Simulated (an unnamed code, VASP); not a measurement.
## SiO2 in two plane-wave programs

One calculation is typed for both programs; each brings its own data sets. How far apart do they land? The cell is taken from a series of runs on this material, whose earlier steps may have relaxed, scaled, displaced or heated it; both programs get it as it stands.

Method: plane waves, with VASP 6.6.1 beside it; LDA, in the unnamed code.

### Step 1. The starting structure

The cell holds 3 atoms: 1 Si and 2 O. Its edges and angles: a = 2.660 Å, b = 2.602 Å, c = 28.700 Å, α = 90.0°, β = 90.0°, γ = 120.7°. Vacuum lies along c.

### Step 2. The unnamed code: zone-centre phonons, LDA, pair 1

The unnamed code runs on its PAW soft_1 files.

Second derivatives magnify differences that forces hide, and they need a tight electronic threshold.

The input, input.yaml:

```yaml
crystal:
  lattice:
    - [2.6601456868, 0.0, 0.0]
    - [-1.3300728434, 2.2366541189, 0.0]
    - [0.0, 0.0, 28.7]
  atoms:
    - { symbol: Si, position: [0.3344915657, 0.6689831313, 0.3484320557] }
    - { symbol: O, position: [0.6660875505, 0.332175101, 0.385758905] }
    - { symbol: O, position: [0.6660875505, 0.332175101, 0.3111052064] }
  periodic: [true, true, false]
kpoints:
  mp_grid: { grid: [12, 12, 1] }
hamiltonian:
  xc: lda
  pseudopotentials: { kind: paw, paw: { folder: soft_1 }, xc_functional: pbe }
scf:
  occupations: { method: fixed }
output:
  eigenvalues: true
phonons:
  method: dfpt
```

Run with:

```console
dft run input.yaml --threads 4 --pin off --max-ram 16384MiB --backend cpu --events-out ev --progress --plain --runs-dir out
```

Numbers of over 12 decimals in the logs are rounded to 6 here.

Log:

```text
Warning: crystal.symmetry: narrowed to the stabiliser of the run's FFT grids — unitary ops 4 → 2. A phonons.method: dfpt run fills in the rows of the dynamical matrix that it does not solve by its symmetry operations, which is exact only for operations that map its FFT grids onto themselves: filled in by any other, the frequencies could depend on the order in which like atoms are typed, or, by more than the grids' own error, on where the crystal sits among the grids' points. Excluded: 2 operations. The run can therefore solve more perturbations, solve them on more k-points, or both, and cost more. [rest of the remark cut]
Engine: dft, aarch64-unknown-linux-gnu
Pseudopotentials: kind: paw
Pseudopotential: Si, paw, valence charge 4, recommended cutoff 420 eV (normal), soft_1/Si.paw
Pseudopotential: O, paw, valence charge 6, recommended cutoff 420 eV (normal), soft_1/O.paw
Functional definition: SPW92
  exchange = slater_x
  correlation = pw_c
Crystal: 3 atoms, lattice volume = 170.760 Å³
Basis set: ecut = 420 eV, 3397 PW (Γ), exchange–correlation on 36×36×384 points (8 copies of the dense FFT grid, shifted against one another)
Bands: 12, of which v1, the nominal top of the filled ones, is band 8 counted from 1 (7 counted from 0)
Symmetry: 4 space group operations
k-points: 43 of 144 (irreducible under 2 space group operations, time reversal used)
Non-local potential: Si, projectors of the file, l = 0: 2, l = 1: 2, l = 2: 1
Non-local potential: O, projectors of the file, l = 0: 2, l = 1: 2, l = 2: 1
PAW form: soft (Blöchl's): semilocal exchange-correlation on the pseudo side does not see the compensation charge
PAW frozen core: Si, regenerated for the run's functional, and the local potential with it (the file was generated under x = pbe(κ = 0.804, μ = 0.219515), c = pbe(β = 0.066725))
PAW frozen core: O, regenerated for the run's functional, and the local potential with it (the file was generated under x = pbe(κ = 0.804, μ = 0.219515), c = pbe(β = 0.066725))
PAW one-centre angular grid: Si, 110 points (default); XC on 64 Gauss nodes
PAW one-centre angular grid: O, 110 points (default); XC on 64 Gauss nodes
Initial density: superposition of atomic densities (neutral atoms: chi_scale 0, normalization atom)
Initial wavefunctions: pseudopotential atomic-orbital guess
Functional: x = slater, c = lda
SCF iter   1: F=—  HF=-1721.617668 eV  |F-HF|=—  |Δ(HF+E_count)|=         —  Δρ=6.41e-2  dr2=6.79e0  ethr=3.10e-3  ⟨swp⟩=8.0  Hψ=4247  notcnv=0  defer=81
preconditioner: auto → none  [insulator: Δε(μ)=4.966 eV  Ē_g=17.674 eV  n_scr=16 (ndim 8)  ℏωp=11.4 eV  f_vac=0.800  ε∞_Penn≈1.4]
SCF iter   2: F=—  HF=-1720.112213 eV  |F-HF|=—  |Δ(HF+E_count)|=    1.51e0  Δρ=3.90e-2  dr2=1.68e0  ethr=3.10e-3  ⟨swp⟩=6.8  Hψ=2515  notcnv=0  defer=85
SCF iter   3: F=—  HF=-1719.641807 eV  |F-HF|=—  |Δ(HF+E_count)|=   4.70e-1  Δρ=1.04e-2  dr2=7.76e-2  ethr=3.10e-3  ⟨swp⟩=4.1  Hψ=1648  notcnv=0  defer=81
SCF iter   4: F=—  HF=-1719.624614 eV  |F-HF|=—  |Δ(HF+E_count)|=   1.72e-2  Δρ=1.25e-3  dr2=3.48e-3  ethr=4.85e-4  ⟨swp⟩=3.7  Hψ=1142  notcnv=0  defer=86
SCF iter   5: F=—  HF=-1719.623596 eV  |F-HF|=—  |Δ(HF+E_count)|=   1.02e-3  Δρ=2.88e-4  dr2=7.17e-5  ethr=2.18e-5  ⟨swp⟩=3.7  Hψ=1278  notcnv=0  defer=86
SCF iter   6: F=—  HF=-1719.623595 eV  |F-HF|=—  |Δ(HF+E_count)|=   1.35e-6  Δρ=8.50e-5  dr2=6.59e-6  ethr=4.48e-7  ⟨swp⟩=3.6  Hψ=1252  notcnv=0  defer=86
SCF iter   7: F=—  HF=-1719.623592 eV  |F-HF|=—  |Δ(HF+E_count)|=   2.55e-6  Δρ=1.95e-5  dr2=3.18e-7  ethr=4.12e-8  ⟨swp⟩=2.7  Hψ=904  notcnv=0  defer=86
SCF iter   8: F=—  HF=-1719.623592 eV  |F-HF|=—  |Δ(HF+E_count)|=   2.02e-7  Δρ=1.16e-6  dr2=2.24e-9  ethr=1.99e-9  ⟨swp⟩=3.2  Hψ=1132  notcnv=0  defer=86
SCF iter   9: F=-1719.623592 eV  HF=-1719.623592 eV  |F-HF|=1.57e-11  |Δ(HF+E_count)|=  6.00e-10  Δρ=2.31e-7  dr2=3.27e-11  ethr=1.00e-12  ⟨swp⟩=25.6  Hψ=7573  notcnv=0
SCF 1 converged in 9 iterations: F = -1719.623592 eV  dr2 = 3.27e-11
  greatest PAW one-centre occupation: 0.866 electrons in one spin orbital (limit 2), on the O atom at site 2 (counted from 0), in its partial waves of l = 0
DFPT response loops at Γ: preconditioner auto → none (the input reference at scf.mixing.eps_inf says where Resta's filter doesn't serve); β = 0.50; Broyden in place of MSR1
SCF converged after 9 iterations
Free energy (F): -1719.623592 eV
Harris-Foulkes:  -1719.623592 eV  (|F-HF|=1.57e-11)
Internal energy: -1719.623592 eV  (E = F + TS)
E sigma→0 (E₀):  -1719.623592 eV
Fermi energy:    -8.952657 eV
--- Per-component energies (eV) ---
  E_band       = -265.176057
  E_kinetic    = 385.683527
  E_local      = -23955.980633  (includes V_loc(G=0)·N_el)
  E_nonlocal   = 129.110653
  E_hartree    = 11749.299522
  E_xc         = -198.792263
  E_vxc        = -231.936628  (∫ρ·V_xc dr)
  E_paw        = -788.154646  (= ΣΔE_a)
  E_vpaw       = -90.653841  (= ΣTr[D̂ρ^β])
  E_aug_tail   = 0.001595  (compensation charges beyond the density's cutoff)
  E_ewald      = 10958.930478
  E_core_change = 0.278174  (= ΣΔE_core)
  E_smearing   = -0.000000  (= −TS)
  E_closure    = 0.000000  (closes the sum)
  Σ components = -1719.623592   (vs F -1719.623592, Δ=0.00e0)
--- Band table (eV; the first three rows and the last of 43) ---
  k-point 0: bands = [... 4 lower, -11.1190, -10.1454, -9.8151, -9.6901, -5.7708, -0.7058 (-0.7060°), -0.2912, 0.1657]
  k-point 1: bands = [... 4 lower, -11.4596, -10.1888, -10.0194, -9.9095, -5.2748, -0.4114 (-0.4118°), -0.1089, 0.4295]
  k-point 2: bands = [... 4 lower, -11.8051, -11.2318, -10.1582, -9.8745, -4.4799, 0.1940 (0.1939°), 0.2943, 0.4843]
  k-point 42: bands = [... 4 lower, -14.0878, -13.3769, -12.2222, -9.1150, -3.5541, -1.0442, 2.9409, 4.0088]
  ° read free of the cell's end (the report's vacuum.weakly_bound_levels)
--- Phonons (Γ-DFPT): 9 representative perturbations + reference, on 43 of 144 k-points (Σ response iterations 35) ---
  ASR residual: 1.660e-4 → 0.000e0 eV/Å²; symmetrization residual: 3.153e-6 eV/Å²
  The last average, over the group as it would stand without the narrowing to the FFT grids, took up to 1.947e-6 eV/Å² of the zone centre's force constants
  ASR residual per site (eV/Å²): 1.66e-4 1.43e-4 1.41e-4
  Γ frequencies (cm⁻¹): -319.77 -271.70 0.00 0.00 0.00 398.89 453.52 862.99 885.60
  non-analytic LO–TO correction: not included (Born effective charges unavailable; polar crystals: no LO–TO splitting at Γ)
```

The job ended after 21 s (4 threads of Arm Neoverse V1, shared host; peak memory 0.55 GiB).

Reading the cycles: dr2 is the Hartree energy of the density residual (eV), the measure of convergence; HF is the Harris–Foulkes estimate of the energy, which meets the free energy F at convergence.

[end of part 1 of 3]

[Lines on the potential files, build, host, timing and source positions are cut from VASP's logs without a mark.]

[Logs are printed without paths, hosts, clocks, repeated set-up lines and the standing remarks that a program may print on its own settings, such as how far it seeks lower states.]

[Hosts, paths, dates, database ids (printed as entryN), source tags and the programs' standing remarks are cut or masked in the printed files.]

[VASP runs that did not converge can be left out without a line of their own.]
